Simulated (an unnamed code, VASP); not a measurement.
# TiTe2 in two plane-wave programs, part 2 of 3

One calculation is typed for both programs; each brings its own data sets. How far apart do they land? The cell is taken from a series of runs on this material, whose earlier steps may have relaxed, scaled, displaced or heated it; both programs get it as it stands.

VASP 6.6.1 and the unnamed code.

So far: Starting point; the unnamed code: zone-centre phonons, PBE, pair 1.

## (3) VASP: zone-centre phonons, PBE, pair 1

Level of this step: PBE, no spin polarisation; plane waves and PAW (Ti_sv, Te) (VASP).

The same cell, functional, mesh and smearing now go to VASP, with its own data sets.

Lines of VASP's logs that name or quote its potential files are left out.

Contents of INCAR:

```
SYSTEM = TiTe2
PREC = Accurate
ENCUT = 500
EDIFF = 1E-08
NELM = 120
ISMEAR = 0
SIGMA = 0.01
LREAL = .FALSE.
ALGO = Normal
GGA = PE
NBANDS = 18
LASPH = .TRUE.
LORBIT = 11
LWAVE = .FALSE.
LCHARG = .FALSE.
ISIF = 2
LDIPOL = .TRUE.
IDIPOL = 3
DIPOL = 0.5 0.5 0.323
LVHAR = .TRUE.
IBRION = 8
GGA_COMPAT = .FALSE.
EFERMI = MIDGAP
NELMDL = -8
KPAR = 2
```

Contents of POSCAR:

```
TiTe2
1.0
    3.7478685862      0.0000000000      0.0000000000
   -1.8739342931      3.2782068997      0.0000000000
    0.0000000000      0.0000000000     31.0000000000
Ti Te
1 2
Direct
    0.3339911295      0.6679822591      0.3225806452
    0.6663377686      0.3326755371      0.3800283296
    0.6663377686      0.3326755371      0.2651329607
```

Contents of KPOINTS:

```
Automatic mesh
0
Gamma
12 12 1
0 0 0
```

The projector-augmented-wave data sets are Ti_sv and Te (PBE family, release 64).

The run is started by

```bash
$ mpirun -np 2 vasp_std
```

Numbers of over 12 decimals in the logs are rounded to 6 here.

The log of the run:

```text
[banner, memory and clock lines left out]
running    2 mpi-ranks, on    1 nodes
 distrk:  each k-point on    1 cores,    2 groups
 distr:  one band on    1 cores,    1 groups

 POSCAR found type information on POSCAR TiTe
 POSCAR found :  2 types and       3 ions
 LDA part: xc-table for (Slater+PW92), standard interpolation
 POSCAR, INCAR and KPOINTS ok, starting setup
 FFT: planning ... GRIDC
 FFT: planning ... GRID_SOFT
 FFT: planning ... GRID
 WAVECAR not read
 entering main loop
       N       E                     dE             d eps       ncg     rms          rms(c)
DAV:   1     0.148653999159E+03    0.14865E+03   -0.99053E+03  1892   0.938E+02
DAV:   2     0.161270781074E+01   -0.14704E+03   -0.14421E+03  2068   0.219E+02
DAV:   3    -0.170949665628E+02   -0.18708E+02   -0.18618E+02  2860   0.711E+01
DAV:   4    -0.181817383592E+02   -0.10868E+01   -0.10818E+01  2172   0.168E+01
DAV:   5    -0.182890895885E+02   -0.10735E+00   -0.10728E+00  2410   0.415E+00
DAV:   6    -0.182901095402E+02   -0.10200E-02   -0.10199E-02  2080   0.516E-01
DAV:   7    -0.182901516353E+02   -0.42095E-04   -0.42094E-04  2434   0.886E-02
DAV:   8    -0.182901519377E+02   -0.30239E-06   -0.30228E-06  2112   0.869E-03    0.118E+01
DAV:   9    -0.189628269301E+02   -0.67267E+00   -0.44498E+01  1862   0.400E+01    0.178E+01
DAV:  10    -0.164843336178E+02    0.24785E+01   -0.52754E+01  2040   0.401E+01    0.678E+00
DAV:  11    -0.160152937326E+02    0.46904E+00   -0.14844E+00  1750   0.827E+00    0.328E+00
DAV:  12    -0.158958649469E+02    0.11943E+00   -0.13448E+00  2240   0.756E+00    0.178E+00
DAV:  13    -0.158920633717E+02    0.38016E-02   -0.35878E-01  1710   0.471E+00    0.107E+00
DAV:  14    -0.158795031774E+02    0.12560E-01   -0.82295E-02  1670   0.221E+00    0.270E-01
[...]
DAV:  26    -0.158794060487E+02   -0.13658E-05   -0.96405E-08  1962   0.190E-03    0.675E-04
DAV:  27    -0.158794079639E+02   -0.19151E-05   -0.24959E-08  1388   0.689E-04    0.228E-04
DAV:  28    -0.158794084703E+02   -0.50640E-06   -0.25260E-08  1516   0.872E-04    0.765E-04
DAV:  29    -0.158794090185E+02   -0.54819E-06   -0.77442E-09  1290   0.546E-04    0.171E-04
DAV:  30    -0.158794091613E+02   -0.14279E-06   -0.67914E-10  1346   0.215E-04    0.119E-04
DAV:  31    -0.158794092298E+02   -0.68490E-07    0.15212E-10  1160   0.143E-04    0.742E-05
DAV:  32    -0.158794092438E+02   -0.14019E-07    0.68918E-10   940   0.859E-05    0.267E-05
DAV:  33    -0.158794092522E+02   -0.84060E-08    0.84104E-10   892   0.449E-05
   1 F= -.15879409E+02 E0= -.15879409E+02  d E =-.135722E-39
 Linear response reoptimize wavefunctions to high precision
DAV:   1    -0.158794092560E+02   -0.38244E-08    0.87537E-10  1150   0.246E-05
DAV:   2    -0.158794092560E+02   -0.34561E-10    0.89338E-10   882   0.101E-05
 Linear response DOF=           6
 Linear response progress:
  Degree of freedom:   1/  6
       N       E                     dE             d eps       ncg     rms          rms(c)
RMM:   1    -0.738513981148E+00   -0.73851E+00    0.93689E+00  2703   0.132E+02
RMM:   2    -0.701682777629E+00    0.36831E-01   -0.35533E-01  4412   0.465E+00    0.205E-01
RMM:   3    -0.699094378732E+00    0.25884E-02   -0.21426E-02  4954   0.952E-01    0.108E-01
RMM:   4    -0.699512503855E+00   -0.41813E-03   -0.16483E-02  5612   0.473E-01    0.406E-02
RMM:   5    -0.700850599681E+00   -0.13381E-02   -0.88664E-04  5816   0.148E-01    0.201E-02
RMM:   6    -0.701588148705E+00   -0.73755E-03   -0.24644E-04  5489   0.687E-02    0.108E-02
RMM:   7    -0.701570184767E+00    0.17964E-04   -0.50153E-05  5706   0.323E-02    0.343E-03
RMM:   8    -0.701494189109E+00    0.75996E-04   -0.13141E-05  6164   0.150E-02    0.130E-03
RMM:   9    -0.701526428266E+00   -0.32239E-04   -0.29409E-05  6350   0.652E-03    0.262E-04
RMM:  10    -0.701526763217E+00   -0.33495E-06   -0.16069E-05  6612   0.321E-03    0.229E-04
RMM:  11    -0.701537985762E+00   -0.11223E-04   -0.58999E-06  6020   0.189E-03    0.924E-05
[...]
RMM:   8    -0.702777421293E+00    0.22169E-03   -0.14765E-05  3490   0.194E-02    0.146E-03
RMM:   9    -0.702791904103E+00   -0.14483E-04   -0.28150E-06  3623   0.778E-03    0.507E-04
RMM:  10    -0.702794334675E+00   -0.24306E-05   -0.97798E-07  3799   0.361E-03    0.501E-04
RMM:  11    -0.702806609469E+00   -0.12275E-04   -0.67818E-07  3446   0.192E-03    0.201E-04
RMM:  12    -0.702817288810E+00   -0.10679E-04   -0.20412E-07  3351   0.118E-03    0.135E-04
RMM:  13    -0.702812364740E+00    0.49241E-05   -0.44113E-08  3570   0.660E-04    0.421E-05
RMM:  14    -0.702813497763E+00   -0.11330E-05   -0.24882E-08  3638   0.376E-04    0.159E-05
RMM:  15    -0.702814147507E+00   -0.64974E-06   -0.14517E-08  3634   0.230E-04    0.585E-06
RMM:  16    -0.702814162435E+00   -0.14927E-07   -0.38653E-08  3841   0.148E-04    0.573E-06
RMM:  17    -0.702814311440E+00   -0.14901E-06   -0.22625E-08  3501   0.102E-04    0.574E-06
RMM:  18    -0.702814167660E+00    0.14378E-06   -0.20241E-08  3515   0.736E-05    0.154E-06
RMM:  19    -0.702814038830E+00    0.12883E-06   -0.15305E-08  3436   0.549E-05    0.435E-06
RMM:  20    -0.702814091659E+00   -0.52828E-07   -0.14306E-08  3277   0.399E-05    0.274E-06
RMM:  21    -0.702814127652E+00   -0.35993E-07   -0.10982E-08  3124   0.301E-05    0.221E-06
[...]
RMM:  13    -0.719057727805E+00   -0.89817E-05   -0.62079E-06  3339   0.424E-03    0.305E-04
RMM:  14    -0.719060081526E+00   -0.23537E-05   -0.56744E-06  3380   0.319E-03    0.126E-04
[...]
RMM:  22    -0.719049644544E+00   -0.65984E-07   -0.89256E-07  3545   0.728E-04    0.282E-05
RMM:  23    -0.719049675404E+00   -0.30860E-07   -0.79331E-07  3531   0.647E-04    0.408E-05
RMM:  24    -0.719049685825E+00   -0.10422E-07   -0.66129E-07  3368   0.578E-04    0.597E-05
RMM:  25    -0.719049704753E+00   -0.18928E-07   -0.57820E-07  3122   0.521E-04    0.687E-05
RMM:  26    -0.719049717327E+00   -0.12574E-07   -0.49911E-07  3175   0.472E-04    0.739E-05
RMM:  27    -0.719049724329E+00   -0.70022E-08   -0.43312E-07  2989   0.423E-04    0.882E-05
RMM:  28    -0.719049738761E+00   -0.14432E-07   -0.39362E-07  3867   0.393E-04    0.832E-05
RMM:  29    -0.719049748326E+00   -0.95649E-08   -0.36178E-07  3938   0.357E-04    0.771E-05
 first order change of Fermi-energy  -0.46398E-01
 force on displaced ion       1 direction 3 :  -0.000   0.008 -24.764
 Linear response progress:
  Degree of freedom:   4/  6
       N       E                     dE             d eps       ncg     rms          rms(c)
RMM:   1    -0.421238914968E-01   -0.42124E-01    0.16311E-02  6432   0.102E+00
RMM:   2    -0.412038916862E-01    0.92000E-03   -0.36045E-03  5468   0.321E-01    0.769E-02
RMM:   3    -0.414379968898E-01   -0.23411E-03   -0.76095E-04  6229   0.121E-01    0.433E-02
RMM:   4    -0.415289346719E-01   -0.90938E-04   -0.14181E-04  6669   0.491E-02    0.325E-02
RMM:   5    -0.417108705368E-01   -0.18194E-03   -0.47965E-05  5732   0.362E-02    0.395E-03
RMM:   6    -0.417089052246E-01    0.19653E-05   -0.12524E-05  6902   0.147E-02    0.344E-03
RMM:   7    -0.417039769874E-01    0.49282E-05   -0.39610E-06  6899   0.659E-03    0.530E-04
RMM:   8    -0.417053455333E-01   -0.13685E-05   -0.91546E-07  7044   0.313E-03    0.348E-04
RMM:   9    -0.417056080978E-01   -0.26256E-06    0.42406E-07  6970   0.155E-03    0.270E-04
RMM:  10    -0.417057657297E-01   -0.15763E-06   -0.97917E-07  6963   0.844E-04    0.168E-04
RMM:  11    -0.417058672300E-01   -0.10150E-06    0.38189E-07  7168   0.465E-04    0.877E-05
RMM:  12    -0.417058833922E-01   -0.16162E-07   -0.12962E-07  7162   0.250E-04    0.181E-05
RMM:  13    -0.417058582771E-01    0.25115E-07    0.93603E-08  7274   0.134E-04    0.106E-05
RMM:  14    -0.417058736282E-01   -0.15351E-07   -0.75458E-08  7245   0.741E-05    0.472E-06
RMM:  15    -0.417058783149E-01   -0.46867E-08    0.27257E-08  7126   0.432E-05    0.268E-06
 first order change of Fermi-energy  -0.33976E-03
 force on displaced ion       2 direction 1 :  -2.001   0.020  -0.002
 Linear response progress:
  Degree of freedom:   5/  6
       N       E                     dE             d eps       ncg     rms          rms(c)
RMM:   1    -0.424069389197E-01   -0.42407E-01    0.16535E-02  3719   0.102E+00
RMM:   2    -0.414375760307E-01    0.96936E-03   -0.37576E-03  3199   0.320E-01    0.764E-02
RMM:   3    -0.416559515206E-01   -0.21838E-03   -0.75424E-04  3583   0.121E-01    0.423E-02
RMM:   4    -0.417452248210E-01   -0.89273E-04   -0.13632E-04  3886   0.504E-02    0.330E-02
RMM:   5    -0.419140498504E-01   -0.16883E-03   -0.33351E-05  3284   0.356E-02    0.786E-03
RMM:   6    -0.419233660509E-01   -0.93162E-05   -0.99763E-06  3482   0.213E-02    0.690E-03
RMM:   7    -0.419223258272E-01    0.10402E-05   -0.24049E-06  3605   0.105E-02    0.358E-03
RMM:   8    -0.419189779480E-01    0.33479E-05   -0.17158E-06  4046   0.484E-03    0.771E-04
RMM:   9    -0.419179311956E-01    0.10468E-05   -0.41961E-06  4053   0.204E-03    0.343E-04
RMM:  10    -0.419182683255E-01   -0.33713E-06   -0.39049E-07  4148   0.101E-03    0.208E-04
RMM:  11    -0.419185620129E-01   -0.29369E-06   -0.18419E-07  4144   0.535E-04    0.103E-04
RMM:  12    -0.419187863048E-01   -0.22429E-06    0.58707E-07  4158   0.308E-04    0.270E-05
RMM:  13    -0.419187832664E-01    0.30384E-08   -0.12501E-08  4168   0.164E-04    0.116E-05
 first order change of Fermi-energy  -0.34489E+00
 force on displaced ion       2 direction 2 :  -0.000  -2.121   0.034
 Linear response progress:
  Degree of freedom:   6/  6
       N       E                     dE             d eps       ncg     rms          rms(c)
RMM:   1    -0.108290323141E+00   -0.10829E+00   -0.84226E-02  3343   0.214E+00
RMM:   2    -0.792540952780E-01    0.29036E-01   -0.16676E-02  3296   0.542E-01    0.262E-01
RMM:   3    -0.760538158352E-01    0.32003E-02   -0.16405E-02  3200   0.454E-01    0.207E-01
[... 11 lines left out ...]
RMM:  15    -0.740202185622E-01    0.29173E-06   -0.11044E-06  3836   0.468E-04    0.768E-05
RMM:  16    -0.740196012014E-01    0.61736E-06   -0.40536E-07  3890   0.299E-04    0.329E-05
RMM:  17    -0.740183296779E-01    0.12715E-05   -0.43770E-07  3758   0.200E-04    0.346E-05
RMM:  18    -0.740178401711E-01    0.48951E-06   -0.14864E-07  3848   0.129E-04    0.105E-05
RMM:  19    -0.740176525624E-01    0.18761E-06   -0.25673E-07  3993   0.700E-05    0.101E-05
RMM:  20    -0.740175000402E-01    0.15252E-06   -0.12105E-07  3897   0.460E-05    0.841E-06
RMM:  21    -0.740174882648E-01    0.11775E-07   -0.78978E-08  3941   0.269E-05    0.215E-06
RMM:  22    -0.740174898878E-01   -0.16230E-08   -0.35721E-08  4030   0.151E-05    0.148E-06
 first order change of Fermi-energy   0.71790E+00
 force on displaced ion       2 direction 3 :  -0.000   0.069  -3.630
 Linear response finished
```

From OUTCAR (step 3):

```text
ion  position               nearest neighbor table
   1  0.334  0.668  0.323-   2 2.81   2 2.81   3 2.81   3 2.81   2 2.81   3 2.81
   2  0.666  0.333  0.380-   1 2.81   1 2.81   1 2.81   3 3.56
   3  0.666  0.333  0.265-   1 2.81   1 2.81   1 2.81   2 3.56

  LATTYP: Found a base centered orthorhombic cell.
 ALAT       =     3.7478685862
 B/A-ratio  =     1.7493713156
 C/A-ratio  =     8.2713679221

 Subroutine GETGRP returns: Found  4 space group operations
 (whereof  2 operations were pure point group operations)

The static configuration has the point symmetry C_1h.
 The point group associated with its full space group is C_2v.

 Found     43 irreducible k-points:

   k-points           NKPTS =     43   k-points in BZ     NKDIM =     43   number of bands    NBANDS=     18

   dimension x,y,z NGX =    28 NGY =   28 NGZ =  240
   dimension x,y,z NGXF=    56 NGYF=   56 NGZF=  480

   ENCUT  =  500.0 eV  36.75 Ry    6.06 a.u.   6.83  6.88 56.52*2*pi/ulx,y,z

   NELECT =      24.0000    total number of electrons

 k-points in reciprocal lattice and weights: Automatic mesh
   0.00000000  0.00000000  0.00000000       0.007
   0.08333333 -0.00000000  0.00000000       0.028
   0.16666667 -0.00000000  0.00000000       0.028
   0.25000000  0.00000000  0.00000000       0.028
   0.33333333 -0.00000000  0.00000000       0.028
   0.41666667 -0.00000000  0.00000000       0.028
   0.50000000  0.00000000  0.00000000       0.014
   0.00000000  0.08333333  0.00000000       0.014
   0.08333333  0.08333333  0.00000000       0.028
[...]
0.16666667  0.41666667  0.00000000       0.014
   0.00000000  0.50000000  0.00000000       0.007

 dipolmoment           0.000000      0.000000      0.000000 electrons x Angstroem

 average (electrostatic) potential at core
       1 -84.0692       2 -96.4662       3 -96.4662

  Total       -0.1441401     -0.4267034      0.0403755      0.0000000      0.0000000      0.0000000
  in kB       -0.6063353     -1.7949581      0.1698423      0.0000000      0.0000000      0.0000000
  external PRESSURE =      -0.7438170 kB  Pullay stress =       0.0000000 kB

  energy-cutoff  :      500.00
  volume of cell :      380.87
      direct lattice vectors                 reciprocal lattice vectors
     3.747868586  0.000000000  0.000000000     0.266818320  0.152522405  0.000000000
    -1.873934293  3.278206900  0.000000000     0.000000000  0.305044810  0.000000000
     0.000000000  0.000000000 31.000000000     0.000000000  0.000000000  0.032258065

 POSITION                                       TOTAL-FORCE (eV/Angst)
 -----------------------------------------------------------------------------------
     -0.00000      2.18978     10.00000        -0.000000      0.000747      0.000000
      1.87393      1.09058     11.78088         0.000000     -0.000374      0.015084
      1.87393      1.09058      8.21912         0.000000     -0.000374     -0.015084
 -----------------------------------------------------------------------------------
    total drift:                                0.000000     -0.000355     -0.000011

 Eigenvectors and eigenvalues of the dynamical matrix
 ----------------------------------------------------

   1 f  =   11.386690 THz    71.544682 2PiTHz  379.819087 cm-1    47.091544 meV
             X         Y         Z           dx          dy          dz
     -0.000000  2.189784 10.000000     0.000000    0.000000    0.988187
      1.873934  1.090579 11.780878    -0.000000    0.001435   -0.108357
      1.873934  1.090579  8.219122    -0.000000   -0.001435   -0.108357

   2 f  =    5.766190 THz    36.230041 2PiTHz  192.339401 cm-1    23.847036 meV
             X         Y         Z           dx          dy          dz
     -0.000000  2.189784 10.000000     0.000000   -0.917606    0.000000
      1.873934  1.090579 11.780878    -0.000000    0.280832   -0.011532
      1.873934  1.090579  8.219122    -0.000000    0.280832    0.011532

   3 f  =    5.606244 THz    35.225068 2PiTHz  187.004158 cm-1    23.185550 meV
             X         Y         Z           dx          dy          dz
     -0.000000  2.189784 10.000000     0.917709    0.000000   -0.000000
      1.873934  1.090579 11.780878    -0.280900   -0.000000   -0.000000
      1.873934  1.090579  8.219122    -0.280900   -0.000000    0.000000

   4 f  =    4.410626 THz    27.712777 2PiTHz  147.122631 cm-1    18.240873 meV
             X         Y         Z           dx          dy          dz
     -0.000000  2.189784 10.000000     0.000000   -0.014906   -0.000000
      1.873934  1.090579 11.780878    -0.000000    0.004680    0.707013
      1.873934  1.090579  8.219122     0.000000    0.004680   -0.707013

   5 f  =    1.696639 THz    10.660294 2PiTHz   56.593770 cm-1     7.016730 meV
             X         Y         Z           dx          dy          dz
     -0.000000  2.189784 10.000000    -0.000000   -0.000000    0.002947
      1.873934  1.090579 11.780878     0.000000   -0.707092    0.004077
      1.873934  1.090579  8.219122    -0.000000    0.707092    0.004077

   6 f  =    1.645159 THz    10.336842 2PiTHz   54.876612 cm-1     6.803830 meV
             X         Y         Z           dx          dy          dz
     -0.000000  2.189784 10.000000     0.000000   -0.000000    0.000000
      1.873934  1.090579 11.780878     0.707107    0.000000   -0.000000
      1.873934  1.090579  8.219122    -0.707107   -0.000000   -0.000000

   7 f/i=    0.001294 THz     0.008132 2PiTHz    0.043173 cm-1     0.005353 meV
             X         Y         Z           dx          dy          dz
     -0.000000  2.189784 10.000000     0.397253    0.000000    0.000000
      1.873934  1.090579 11.780878     0.648918    0.000000   -0.000000
      1.873934  1.090579  8.219122     0.648918    0.000000    0.000000

   8 f/i=    0.001735 THz     0.010903 2PiTHz    0.057882 cm-1     0.007176 meV
             X         Y         Z           dx          dy          dz
     -0.000000  2.189784 10.000000    -0.000000    0.397211    0.000000
      1.873934  1.090579 11.780878    -0.000000    0.648931   -0.000108
      1.873934  1.090579  8.219122    -0.000000    0.648931    0.000108

   9 f/i=    2.967152 THz    18.643165 2PiTHz   98.973533 cm-1    12.271149 meV
             X         Y         Z           dx          dy          dz
     -0.000000  2.189784 10.000000    -0.000000   -0.000000    0.153225
      1.873934  1.090579 11.780878    -0.000000    0.004348    0.698743
      1.873934  1.090579  8.219122    -0.000000   -0.004348    0.698743

 ELASTIC MODULI CONTR FROM IONIC RELAXATION (kBar)
 Direction    XX          YY          ZZ          XY          YZ          ZX
 --------------------------------------------------------------------------------
 XX         -33.2426    -13.1005    -77.6107     -0.0000     -0.0000     -0.0000
 YY         -13.1005    -30.6624    -76.8698     -0.0000     -0.0000      0.0000
 ZZ         -77.6107    -76.8698   -265.2067     -0.0000     -0.0000     -0.0000
 XY          -0.0000     -0.0000     -0.0000    -13.0172      0.0000      0.0000
 YZ          -0.0000     -0.0000     -0.0000      0.0000    -40.9283     -0.0000
 ZX          -0.0000      0.0000     -0.0000     -0.0000     -0.0000    -28.2351
 --------------------------------------------------------------------------------

 vacuum level on the upper side and lower side of the slab         2.487         2.487
```

This run has no spin polarisation, so a moment on Ti, if there is one, isn't seen. The gap is read on the k-mesh alone, so it is an upper bound where the band edges lie off the mesh. Energies printed during the response cycles are not total energies of the cell.

## (4) Side by side

Known differences besides the potentials themselves: the unnamed code cuts the interaction across the vacuum, VASP repeats the sheet with a dipole correction (LDIPOL); the data sets hold 44 valence electrons in the unnamed code (on its PAW soft_1 files) and 24 in VASP; the cutoff is 420 eV in the unnamed code and 500 eV in VASP. Total energies have different zeros and are not compared.

Compared:

| quantity | unnamed code | VASP | difference |
| --- | --- | --- | --- |
| frequency 9 of the sorted lists (cm⁻¹) | 252.4 | 379.8 | -127.4 |

That frequency is where the two lists differ most. Here are all the zone-centre modes by rising frequency (cm⁻¹; imaginary ones negative). Three are rigid translations and should lie at zero:

| program | modes |
| --- | --- |
| unnamed code | 0.0, 0.0, 0.0, 55.1, 56.8, 146.9, 186.6, 191.9, 252.4 |
| VASP | -99.0, -0.1, 0.0, 54.9, 56.6, 147.1, 187.0, 192.3, 379.8 |

Not compared: the zone-centre modes one by one (VASP has an acoustic mode far from zero). Where the cell holds vacuum, a pressure given here is an average over it and none of the material.

## A fault in the set-up: the dipole correction in a response run

The input of VASP's phonon run in step 3 combines linear response (IBRION = 8) with the dipole correction (LDIPOL). VASP doesn't warn of that, but in this version the combination can spoil the modes that move atoms along the normal. The modes show it: a free slab can be moved in any direction at no cost, so three of them must be zero, yet only two lie within 10 cm⁻¹ of zero.

The rerun leaves the dipole correction out. Changes to INCAR:

```diff
-LDIPOL = .TRUE.
-IDIPOL = 3
-DIPOL = 0.5 0.5 0.323
-LVHAR = .TRUE.
-KPAR = 2
+KPAR = 16
```

KPAR shares the k points among the ranks. Before and after:

| run | LDIPOL |
| --- | --- |
| first run | on |
| rerun | off |
| finite displacements | on |

The modes in cm⁻¹, with imaginary ones negative and each column sorted, so that a row need not be the same vibration throughout:

| no. | first run | rerun | finite displacements | unnamed code, unchanged |
| --- | --- | --- | --- | --- |
| 1 | -99.0 | -0.1 | -0.1 | 0.0 |
| 2 | -0.1 | 0.0 | -0.1 | 0.0 |
| 3 | 0.0 | 0.0 | 0.0 | 0.0 |
| 4 | 54.9 | 54.9 | 54.8 | 55.1 |
| 5 | 56.6 | 56.6 | 56.6 | 56.8 |
| 6 | 147.1 | 147.1 | 147.1 | 146.9 |
| 7 | 187.0 | 186.9 | 186.9 | 186.6 |
| 8 | 192.3 | 192.3 | 192.4 | 191.9 |
| 9 | 379.8 | 252.7 | 252.1 | 252.4 |

Finite displacements (IBRION = 6) are an independent check, and do work with the dipole correction. Row by row, the rerun and that check differ by at most 0.6 cm⁻¹. The first run was on 2 MPI ranks of AMD EPYC 7R43 (Zen 3), shared host. The new runs used another build of VASP 6.6.1, on 16 MPI ranks of AMD EPYC (Zen 3) in a virtual machine, shared host.

Row by row, the first run and the rerun differ most at no. 1 (-99.0 against -0.1 cm⁻¹) and no. 9 (379.8 against 252.7 cm⁻¹). Row by row, the rerun and the unnamed code differ by at most 0.5 cm⁻¹. The new values replace the first ones. The other numbers above are still those of the first settings.

[end of part 2 of 3]

[Lines on the potential files, build, host, timing and source positions are cut from VASP's logs without a mark.]

[Logs are printed without paths, hosts, clocks, repeated set-up lines and the standing remarks that a program may print on its own settings, such as how far it seeks lower states.]

[Hosts, paths, dates, database ids (printed as entryN), source tags and the programs' standing remarks are cut or masked in the printed files.]

[VASP runs that did not converge can be left out without a line of their own.]
